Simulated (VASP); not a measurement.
Mg3B:

```
Mg B
1.0
     3.93689    0.00000    0.00000
     0.00000    3.93689    0.00000
     0.00000    0.00000    3.93689
Mg B
3 1
Direct
  0.00000 0.50000 0.50000
  0.50000 0.00000 0.50000
  0.50000 0.50000 0.00000
  0.00000 0.00000 0.00000
```

| Item | Value |
| --- | --- |
| Program | VASP 6.6.1 |
| Task | relaxation of cell and atoms |
| Functional | PBE |
| Potentials or basis | VASP PAW PBE potentials, release 64 (Mg, B) |
| Cutoff | 600 eV |
| k mesh | 4 × 4 × 4 |
| Occupations | gaussian, width 0.1 eV |
| Spin | no spin polarisation |

At the start: pressure 5.3 GPa; volume 15.25 Å³/atom.

Question: How do energy, volume and symmetry change on relaxing?

Answer: Over 3 steps the energy falls by 19.7 meV/atom and the volume is 16.54 Å³/atom (+8.4 %); space group Pm-3m (No. 221, to 0.05 Å).

The path:
```csv
step,energy change (eV),largest force (eV/Å),pressure (GPa),volume (Å³)
1,0.0000,0.0000,5.30,61.02
2,-0.0781,0.0000,0.46,65.59
3,-0.0789,0.0000,-0.02,66.15
```

Final structure:
```
Mg B
1.0
     4.04420    0.00000    0.00000
     0.00000    4.04420    0.00000
     0.00000    0.00000    4.04420
Mg B
3 1
Cartesian
  0.0000 2.0221 2.0221
  2.0221 0.0000 2.0221
  2.0221 2.0221 0.0000
  0.0000 0.0000 0.0000
```

Caveat: the k points lie up to 0.39 Å⁻¹ apart in the final cell.

Run time: the PBE cell relaxation behind this (4 atoms in its input) took 22 s of wall time on one MPI rank of AMD EPYC 7R43 (Zen 3). Command: `mpirun -np 1 vasp_std > vasp.out`. The host was shared with other jobs.

Checking the settings:

There is a warning in the output of the VASP run above:

```
Your highest band is occupied at some k-points! Unless you are
performing a calculation for an insulator or semiconductor, without
unoccupied bands, you have included TOO FEW BANDS!! Please increase
the parameter NBANDS in file INCAR to ensure that the highest band
is unoccupied at all k-points. It is always recommended to include
a few unoccupied bands to accelerate the convergence of
molecular-dynamics runs (even for insulators or semiconductors),
since the presence of unoccupied bands improves wavefunction
prediction and helps to suppress 'band-crossings'.
```

With 8 bands the highest one wasn't always empty. A run without an empty band can't tell whether further states should be occupied, and if they should, its results are off.

The run was repeated with this line in the INCAR, all else as before:

```
NBANDS = 14
```

The warning no longer appears.

|  | first run | second run |
| --- | --- | --- |
| relaxed volume per atom (Å³) | 16.54 | 16.54 |
| relaxed length of the first cell vector (Å) | 4.044 | 4.044 |

Here the values hardly move, which could only be known by checking.

Both runs used VASP 6.6.1, the later one in a build with local bug fixes. The second took 20 s on one core of an Intel Xeon 6975P-C, on a shared host.
